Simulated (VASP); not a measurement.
Crystal: Al2BP3.

```
Al B P
1.0
     3.11517    0.00000    0.00000
     0.00000    3.11517    0.00000
     0.00000    0.00000    9.54810
Al B P
2 1 3
Direct
  0.00000 0.00000 0.33928
  0.00000 0.00000 0.66072
  0.00000 0.00000 0.00000
  0.50000 0.50000 0.18173
  0.50000 0.50000 0.50000
  0.50000 0.50000 0.81827
```

```yaml
Program: VASP 6.6.1
Task: relaxation of cell and atoms
Functional: PBE
Potentials_or_basis: VASP PAW PBE potentials, release 64 (Al, B, P)
Cutoff: 600 eV
k_mesh: 6 × 6 × 2
Occupations: gaussian, width 0.1 eV
Spin: no spin polarisation
```

At the start: pressure -7.3 GPa; volume 15.44 Å³/atom.

Question: How do energy, volume and symmetry change on relaxing?

Answer: Over 18 steps the energy falls by 232.8 meV/atom and the volume is 13.27 Å³/atom (-14.0 %); space group P4/mmm (No. 123, to 0.05 Å).

Step by step:
```tsv
step	energy change (eV)	largest force (eV/Å)	pressure (GPa)	volume (Å³)
1	0.0000	0.7979	-7.26	92.66
2	-0.3288	1.2874	-0.03	83.59
3	-0.3441	1.4211	2.78	81.21
4	-0.6105	1.4497	3.15	79.51
5	-1.2135	0.8829	7.00	74.55
6	51.4417	208.4605	209.41	65.13
7	-1.1037	1.4433	7.36	74.42
8	0.9118	11.2509	31.03	69.69
9	-1.1263	1.2615	8.02	74.00
10	-1.1390	0.6011	12.04	72.45
11	-1.1748	0.7468	9.42	73.32
12	-1.2995	1.3546	3.31	78.09
13	-1.3322	0.8151	4.72	76.68
14	-1.3926	0.0895	-1.01	80.39
15	-1.3963	0.0539	0.03	79.64
16	-1.3963	0.0665	0.12	79.58
17	-1.3968	0.0450	0.08	79.61
18	-1.3971	0.0199	0.02	79.64
```

Final structure:
```
Al B P
1.0
     3.01192    0.00000    0.00000
     0.00000    3.01192    0.00000
     0.00000    0.00000    8.77899
Al B P
2 1 3
Direct
  0.00000 0.00000 0.31710
  0.00000 0.00000 0.68290
  0.00000 0.00000 0.00000
  0.50000 0.50000 0.12782
  0.50000 0.50000 0.50000
  0.50000 0.50000 0.87218
```

Time and hardware: the PBE cell relaxation behind this (6 atoms in its input) took 4.4 min of wall time on one MPI rank of Intel Xeon Platinum 8559C (Emerald Rapids). The command was `mpirun -np 1 vasp_std > vasp.out`. The host was shared with other jobs.

A closer look at the VASP input:

The output of the VASP run above holds a warning:

```
Your highest band is occupied at some k-points! Unless you are
performing a calculation for an insulator or semiconductor, without
unoccupied bands, you have included TOO FEW BANDS!! Please increase
the parameter NBANDS in file INCAR to ensure that the highest band
is unoccupied at all k-points. It is always recommended to include
a few unoccupied bands to accelerate the convergence of
molecular-dynamics runs (even for insulators or semiconductors),
since the presence of unoccupied bands improves wavefunction
prediction and helps to suppress 'band-crossings'.
```

With 16 bands the highest one wasn't always empty. A run without an empty band can't tell whether further states should be occupied, and if they should, its results are off.

The run was repeated with this line in the INCAR, all else as before:

```
NBANDS = 23
```

The warning no longer appears.

|  | first run | second run |
| --- | --- | --- |
| relaxed volume per atom (Å³) | 13.27 | 13.27 |
| relaxed length of the first cell vector (Å) | 3.012 | 3.012 |
| relaxed length of the third cell vector (Å) | 8.779 | 8.779 |

Here the values hardly move, which could only be known by checking.

Both runs used VASP 6.6.1, the later one in a build with local bug fixes. The second took 6.0 min on one core of an Intel Xeon 6975P-C, on a shared host.
